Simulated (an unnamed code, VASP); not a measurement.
# WSO (2H-WOS bilayer, AA): VASP beside the unnamed code, part 2 of 2

One calculation is typed for both programs; each brings its own data sets. How far apart do they land? The cell is taken from a series of runs on this material, whose earlier steps may have relaxed, scaled, displaced or heated it; both programs get it as it stands.

VASP 6.6.1 and the unnamed code.

So far: Set-up; VASP: single point, r2SCAN with D4.

## 3. The unnamed code: single point, r2SCAN with D4

Level of this step: the unnamed code beside VASP: Kohn-Sham DFT, plane waves, r2SCAN with D4 (unnamed code).

The unnamed code runs on its default PAW (the set named soft_2) files.

The same cell, functional, mesh and smearing now go to the unnamed code, which takes its cutoff from its data sets.

input.yaml reads:

```yaml
crystal:
  lattice:
    - [2.9861847617, 0.0, 0.0]
    - [-1.4930923809, 2.586111864, 0.0]
    - [0.0, 0.0, 26.9071145233]
  atoms:
    - { symbol: S, position: [0.3333333333, 0.6666666667, 0.3344840262] }
    - { symbol: W, position: [0.0, 0.0, 0.3948375392] }
    - { symbol: O, position: [0.3333333333, 0.6666666667, 0.4377633092] }
    - { symbol: S, position: [0.3333333333, 0.6666666667, 0.5622363602] }
    - { symbol: W, position: [0.0, 0.0, 0.6226006356] }
    - { symbol: O, position: [0.3333333333, 0.6666666667, 0.6655159738] }
kpoints:
  mp_grid: { grid: [18, 18, 1] }
  band_path:
    path: [[0, 0, 0], [0.5, 0, 0], [0.33333333, 0.33333333, 0], [0, 0, 0]]
    npoints: 16
hamiltonian:
  xc: r2scan
  dispersion: d4
scf:
  occupations: { method: fermi_dirac, width: 0.05 }
  convergence: { dr2_threshold: 1.0e-10 }
efield:
  axis: 3
  dipole_correction: true
  ramp_position: 0.97
  ramp_width: 0.06
  amplitude: 0
output:
  dos: { projected: true, e_range: [-6, 5] }
  bader: true
  write_potential: true
  write_density: true
  volumetric_format: npy
  elf: true
```

Run with:

```bash
dft run input.yaml --threads 4 --pin off --max-ram 6144MiB --backend cpu --events-out ev --progress --plain --runs-dir out
```

Numbers of over 12 decimals in the logs are rounded to 6 here.

Log:

```text
Engine: dft, x86_64-unknown-linux-gnu
Pseudopotentials: kind: paw
Pseudopotential: S, paw, valence charge 6, recommended cutoff 500 eV (meta_gga), S.paw
Pseudopotential: W, paw, valence charge 14, recommended cutoff 500 eV (meta_gga), W.paw
Pseudopotential: O, paw, valence charge 6, recommended cutoff 500 eV (meta_gga), O.paw
Functional definition: r2SCAN
  parameter k0 = 0.174
  parameter k1 = 0.065
  parameter a1 = 4.9479
  exchange = r2scan_x(k0 = k0, k1 = k1, a1 = a1)
  correlation = r2scan_c
Crystal: 6 atoms, lattice volume = 207.793 Å³
Basis set: ecut = 500 eV, 5355 PW (Γ), exchange–correlation on 96×96×800 points (64 copies of the dense FFT grid, shifted against one another)
Bands: 32, of which v1, the nominal top of the filled ones, is band 26 counted from 1 (25 counted from 0)
Symmetry: 6 space group operations
Space group: P3m1 (ITA 156), of the structure as read, at distance tolerance 5.9e-5 Å
k-points: 37 of 324 (time reversal used)
Non-local potential: S, projectors of the file, l = 0: 2, l = 1: 2, l = 2: 2
Non-local potential: W, projectors of the file, l = 0: 3, l = 1: 2, l = 2: 2, l = 3: 1
Non-local potential: O, projectors of the file, l = 0: 2, l = 1: 2, l = 2: 1
PAW form: soft (Blöchl's): semilocal exchange-correlation on the pseudo side does not see the compensation charge
PAW frozen core: S, regenerated for the run's functional (the file was generated under x = pbe(κ = 0.804, μ = 0.219515), c = pbe(β = 0.066725))
PAW frozen core: W, regenerated for the run's functional (the file was generated under x = pbe(κ = 0.804, μ = 0.219515), c = pbe(β = 0.066725))
PAW frozen core: O, regenerated for the run's functional (the file was generated under x = pbe(κ = 0.804, μ = 0.219515), c = pbe(β = 0.066725))
PAW one-centre angular grid: S, 302 points (default); XC on 160 Gauss nodes
PAW one-centre angular grid: W, 590 points (default); XC on 160 Gauss nodes
PAW one-centre angular grid: O, 302 points (default); XC on 160 Gauss nodes
Initial density: superposition of atomic densities (neutral atoms: chi_scale 0, normalization atom), corrected by the library's trained network
Initial wavefunctions: pseudopotential atomic-orbital guess
Functional: x = r2scan, c = r2scan; τ floored in thin density (d = 2e-4 eV/Å³)
SCF iter   1: F=—  HF=-23746.759690 eV  |F-HF|=—  |Δ(HF+E_count)|=         —  Δρ=7.22e-3  dr2=1.88e-1  dr2_τ=2.85e-1  ethr=1.77e-3  p=-0.033 e·Å  D=-2.90e-2 V/Å  ΔV_dip=0.78 eV  dr2_dipole=6.25e-2  V_vac-E_F(+/−)=5.57/4.79 eV  ⟨swp⟩=9.8  Hψ=7078  notcnv=0
efield: sawtooth ramp at fractional position 0.9700 (set: `efield.ramp_position`, or a place that a band, a saddle search or an elastic batch's reference lends), width 0.0600; the density the first Hamiltonian is built on has a dipole p = -0.033 e·Å; the dipole correction subtracts the counter field D = -2.90e-2 V/Å, which shifts the + side's vacuum level by +0.78 eV against the − side's; the planar-averaged density in the ramp window peaks in size at 1.1e-5 e/Å³
preconditioner: auto → Resta (q_TF=auto, 2.166 Å⁻¹)  ε∞=3.2  [insulator: Δε(μ)=1.386 eV  Ē_g=10.386 eV  σ=0.050 eV  W_gap=1.00  n_scr=18 (ndim 8)  ℏωp=15.5 eV  f_vac=0.571  D(μ)=0.00/eV (n_scr^D=0)  ε∞_Penn≈3.2  vacuum switching on, ρ_ref=7.8e-3 e/Å³]
SCF iter   2: F=—  HF=-23746.918133 eV  |F-HF|=—  |Δ(HF+E_count)|=   1.58e-1  Δρ=5.33e-3  dr2=1.26e-1  dr2_τ=5.45e-3  ethr=3.61e-4  p=-0.103 e·Å  D=-8.98e-2 V/Å  ΔV_dip=2.42 eV  dr2_dipole=4.11e-3  V_vac-E_F(+/−)=6.25/3.83 eV  ⟨swp⟩=3.4  Hψ=2407  notcnv=0  defer=28
SCF iter   3: F=—  HF=-23746.907640 eV  |F-HF|=—  |Δ(HF+E_count)|=   1.05e-2  Δρ=2.90e-3  dr2=2.47e-2  dr2_τ=1.66e-3  ethr=2.42e-4  p=-0.095 e·Å  D=-8.28e-2 V/Å  ΔV_dip=2.23 eV  dr2_dipole=8.52e-3  V_vac-E_F(+/−)=6.16/3.93 eV  ⟨swp⟩=3.4  Hψ=1844  notcnv=0  defer=26
SCF iter   4: F=—  HF=-23746.906496 eV  |F-HF|=—  |Δ(HF+E_count)|=   1.14e-3  Δρ=1.35e-3  dr2=6.06e-3  dr2_τ=3.14e-4  ethr=4.74e-5  p=-0.122 e·Å  D=-1.06e-1 V/Å  ΔV_dip=2.85 eV  dr2_dipole=8.31e-4  V_vac-E_F(+/−)=6.43/3.58 eV  ⟨swp⟩=2.7  Hψ=2218  notcnv=0  defer=19
SCF iter   5: F=—  HF=-23746.906068 eV  |F-HF|=—  |Δ(HF+E_count)|=   4.28e-4  Δρ=5.41e-4  dr2=6.49e-4  dr2_τ=1.17e-4  ethr=1.16e-5  p=-0.134 e·Å  D=-1.17e-1 V/Å  ΔV_dip=3.15 eV  dr2_dipole=5.78e-7  V_vac-E_F(+/−)=6.54/3.39 eV  ⟨swp⟩=2.4  Hψ=2178  notcnv=0  defer=19
SCF iter   6: F=—  HF=-23746.906094 eV  |F-HF|=—  |Δ(HF+E_count)|=   2.60e-5  Δρ=2.12e-4  dr2=1.16e-4  dr2_τ=9.21e-6  ethr=1.25e-6  p=-0.135 e·Å  D=-1.18e-1 V/Å  ΔV_dip=3.17 eV  dr2_dipole=1.25e-5  V_vac-E_F(+/−)=6.54/3.37 eV  ⟨swp⟩=2.2  Hψ=2192  notcnv=0  defer=15
SCF iter   7: F=—  HF=-23746.906146 eV  |F-HF|=—  |Δ(HF+E_count)|=   5.22e-5  Δρ=1.85e-4  dr2=1.00e-4  dr2_τ=8.57e-6  ethr=2.23e-7  p=-0.134 e·Å  D=-1.17e-1 V/Å  ΔV_dip=3.15 eV  dr2_dipole=3.37e-6  V_vac-E_F(+/−)=6.52/3.37 eV  ⟨swp⟩=2.3  Hψ=1873  notcnv=0  defer=15
SCF iter   8: F=—  HF=-23746.906141 eV  |F-HF|=—  |Δ(HF+E_count)|=   5.15e-6  Δρ=4.26e-5  dr2=1.60e-5  dr2_τ=4.94e-7  ethr=1.93e-7  p=-0.134 e·Å  D=-1.17e-1 V/Å  ΔV_dip=3.15 eV  dr2_dipole=7.30e-6  V_vac-E_F(+/−)=6.52/3.37 eV  ⟨swp⟩=2.0  Hψ=1788  notcnv=0  defer=15
SCF iter   9: F=—  HF=-23746.906138 eV  |F-HF|=—  |Δ(HF+E_count)|=   3.00e-6  Δρ=2.05e-5  dr2=2.30e-6  dr2_τ=8.44e-8  ethr=3.08e-8  p=-0.135 e·Å  D=-1.18e-1 V/Å  ΔV_dip=3.17 eV  dr2_dipole=4.54e-7  V_vac-E_F(+/−)=6.52/3.36 eV  ⟨swp⟩=2.1  Hψ=1642  notcnv=0  defer=15
SCF iter  10: F=—  HF=-23746.905899 eV  |F-HF|=—  |Δ(HF+E_count)|=   2.39e-4  Δρ=7.67e-6  dr2=2.48e-7  dr2_τ=1.06e-8  ethr=4.41e-9  p=-0.135 e·Å  D=-1.18e-1 V/Å  ΔV_dip=3.16 eV  dr2_dipole=4.73e-8  V_vac-E_F(+/−)=6.52/3.36 eV  ⟨swp⟩=2.0  Hψ=1681  notcnv=0  defer=15
SCF iter  11: F=—  HF=-23746.905899 eV  |F-HF|=—  |Δ(HF+E_count)|=   3.83e-7  Δρ=6.66e-6  dr2=3.30e-7  dr2_τ=1.28e-8  ethr=4.78e-10  p=-0.135 e·Å  D=-1.18e-1 V/Å  ΔV_dip=3.17 eV  dr2_dipole=7.92e-9  V_vac-E_F(+/−)=6.52/3.35 eV  ⟨swp⟩=3.0  Hψ=2241  notcnv=0  defer=15
SCF iter  12: F=—  HF=-23746.905899 eV  |F-HF|=—  |Δ(HF+E_count)|=  8.73e-11  Δρ=1.63e-6  dr2=1.95e-8  dr2_τ=3.25e-10  ethr=4.78e-10  p=-0.135 e·Å  D=-1.18e-1 V/Å  ΔV_dip=3.17 eV  dr2_dipole=6.85e-10  V_vac-E_F(+/−)=6.52/3.35 eV  ⟨swp⟩=2.0  Hψ=1534  notcnv=0  defer=15
SCF iter  13: F=—  HF=-23746.905899 eV  |F-HF|=—  |Δ(HF+E_count)|=   1.15e-8  Δρ=4.64e-7  dr2=1.71e-9  dr2_τ=1.05e-10  ethr=3.75e-11  p=-0.135 e·Å  D=-1.18e-1 V/Å  ΔV_dip=3.17 eV  dr2_dipole=4.24e-10  V_vac-E_F(+/−)=6.52/3.35 eV  ⟨swp⟩=2.1  Hψ=1785  notcnv=0  defer=15
SCF iter  14: F=—  HF=-23746.905899 eV  |F-HF|=—  |Δ(HF+E_count)|=  8.04e-10  Δρ=4.32e-7  dr2=1.54e-9  dr2_τ=5.87e-11  ethr=3.28e-12  p=-0.135 e·Å  D=-1.18e-1 V/Å  ΔV_dip=3.17 eV  dr2_dipole=3.30e-10  V_vac-E_F(+/−)=6.52/3.35 eV  ⟨swp⟩=3.4  Hψ=2204  notcnv=0  defer=15
SCF iter  15: F=—  HF=-23746.905899 eV  |F-HF|=—  |Δ(HF+E_count)|=  2.44e-10  Δρ=2.13e-7  dr2=3.45e-10  dr2_τ=2.06e-12  ethr=2.96e-12  p=-0.135 e·Å  D=-1.18e-1 V/Å  ΔV_dip=3.17 eV  dr2_dipole=5.67e-11  V_vac-E_F(+/−)=6.52/3.35 eV  ⟨swp⟩=2.0  Hψ=1292  notcnv=0  defer=15
SCF iter  16: F=-23746.905899 eV  HF=-23746.905899 eV  |F-HF|=1.20e-10  |Δ(HF+E_count)|=  2.55e-10  Δρ=8.70e-8  dr2=3.06e-11  dr2_τ=1.26e-12  ethr=1.00e-12  p=-0.135 e·Å  D=-1.18e-1 V/Å  ΔV_dip=3.17 eV  dr2_dipole=4.74e-13  V_vac-E_F(+/−)=6.52/3.35 eV  ⟨swp⟩=7.5  Hψ=3321  notcnv=0
SCF 1 converged in 16 iterations: F = -23746.905899 eV  dr2 = 3.06e-11
  greatest PAW one-centre occupation: 0.999 electrons in one spin orbital (limit 2), on the W atom at site 4 (counted from 0), in its partial waves of l = 0
NSCF: frozen V_eff on 49 k-points
efield: sawtooth ramp at fractional position 0.9700 (kept from the solve that this one continues, or follows in the run), width 0.0600; the density the first Hamiltonian is built on has a dipole p = -0.135 e·Å; the dipole correction subtracts the counter field D = -1.18e-1 V/Å, which shifts the + side's vacuum level by +3.17 eV against the − side's; the planar-averaged density in the ramp window peaks in size at 3.9e-7 e/Å³
WARN: The output density's exchange-correlation potential varies sharply where the density is thin. Do not read a vacuum level from v_tot or v_xc, or from such a field of the output density. On a cell that repeats whose density bears no net charge and no dipole along the vacuum's axis use v_es (v_loc + v_h of the components); under efield.dipole_correction with no amplitude use v_es + v_field, which holds any externa [...]
SCF converged after 16 iterations
Free energy (F): -23746.905899 eV
Harris-Foulkes:  -23746.905899 eV  (|F-HF|=1.20e-10)
Internal energy: -23746.904596 eV  (E = F + TS)
E sigma→0 (E₀):  -23746.905248 eV
Entropy (-TS):   -0.001303 eV (-0.217 meV/atom)
Fermi energy:    2.561441 eV
Dipole field:    D = -0.117711 V/Å  (p = -0.135171 e·Å, saw-weighted, corrected)
Work function:   Φ+ = 6.5213 eV   Φ− = 3.3540 eV
Levels:          The Fermi level and band energies are counted from a zero that moves with the ramp; work functions are not
--- Per-component energies (eV) ---
  E_band       = -969.750405
  E_kinetic    = 1471.816448
  E_local      = -52630.435218  (includes V_loc(G=0)·N_el)
  E_nonlocal   = 152.283934
  E_hartree    = 25628.723512
  E_xc         = -829.572349
  E_vxc        = -922.022137  (∫ρ·V_xc dr)
  E_paw        = -18724.177324  (= ΣΔE_a)
  E_vpaw       = -349.187076  (= ΣTr[D̂ρ^β])
  E_aug_tail   = 0.001973  (compensation charges beyond the density's cutoff)
  E_vtau       = 49.556039  (kinetic-family band-sum trace: ∫τ·v_τ [+ j·A + Jᵃ·Aᵃ] dr)
  E_efield     = 0.007956  (sawtooth field / dipole correction)
  E_vefield    = 0.789140  (∫n·V_field dr)
  E_ewald      = 21186.504015
  E_disp       = -0.598230  (pairwise vdW)
  E_core_change = -1.459313  (= ΣΔE_core)
  E_smearing   = -0.001303  (= −TS)
  E_closure    = 0.000000  (closes the sum)
  Σ components = -23746.905899   (vs F -23746.905899, Δ=0.00e0)
--- Band table (eV; the first three rows and the last of 37) ---
  k-point 0: bands = [... 22 lower, 0.0898, 0.0898, 0.9652, 2.4892, 3.5458, 3.5458, 4.1011, 4.1011, ... 2 higher]
  k-point 1: bands = [... 22 lower, -0.0335, 0.0359, 0.9094, 2.4245, 3.4917, 3.5456, 4.0145, 4.1729, ... 2 higher]
  k-point 2: bands = [... 22 lower, -0.2976, -0.0961, 0.7111, 2.2135, 3.3801, 3.5218, 3.8642, 4.3957, ... 2 higher]
  k-point 36: bands = [... 22 lower, -1.9947, -0.9320, -0.0619, 1.4475, 2.6382, 4.1520, 4.3589, 5.2946, ... 2 higher]
--- Bader charges: 6 sites ---
  site symbol  charge [e]  shift [e]
     0      S     -0.6823     0.0029
     1      W      1.7784     0.0030
     2      O     -1.1052     0.0001
     3      S     -0.6737     0.0029
     4      W      1.7812     0.0030
     5      O     -1.0984     0.0001
  estimated error of the sums over rays = 4.0e-4 e
```

Elapsed: 31 s, on 4 threads of Intel Xeon Platinum 8375C at 2.90GHz (Ice Lake), shared host; peak memory 1.1 GiB.

In the SCF lines HF is the Harris–Foulkes energy and dr2 the Hartree energy of the density residual, in eV; the loop may stop once dr2 is under the threshold and the program's other checks hold. Hψ counts applications of the Hamiltonian.

## 4. Differences

Known differences besides the potentials themselves: VASP keeps PBE cores, the unnamed code makes them for the functional; the data sets hold 52 valence electrons in the unnamed code (on its default PAW (the set named soft_2) files) and 36 in VASP; the cutoff is 500 eV in the unnamed code and 580 eV in VASP. Total energies have different zeros and are not compared.

Both answers:

```
              quantity  unnamed  VASP  difference
gap on the k mesh (eV)   0.149  0.082      +0.067
```

A gap on the mesh is an upper bound, since the band edges may lie between its points; neither run holds spin-orbit coupling, which can move the band edges of a compound of W. Where the cell holds vacuum, a pressure given here is an average over it and none of the material.

## 5. Results

| Quantity | Value |
| --- | --- |
| difference in gap on the k mesh (single point, r2SCAN with D4) | 0.067 eV |

What this shows: The difference in gap on the k mesh is 0.067 eV (single point, r2SCAN with D4), within the 0.08 eV picked in this series as the mark of a large difference. The data sets hold unlike numbers of valence electrons (52 in the unnamed code and 36 in VASP), so part of the differences may come from the potentials. VASP runs on this material, other cells and data sets included, that failed, at least at their first try: single point, r2SCAN (not converged). How closely two codes agree says nothing of how well the functional describes the real material.

[Lines on the potential files, build, host, timing and source positions are cut from VASP's logs without a mark.]

[Logs are printed without paths, hosts, clocks, repeated set-up lines and the standing remarks that a program may print on its own settings, such as how far it seeks lower states.]

[Hosts, paths, dates, database ids (printed as entryN), source tags and the programs' standing remarks are cut or masked in the printed files.]

[VASP runs that did not converge can be left out without a line of their own.]
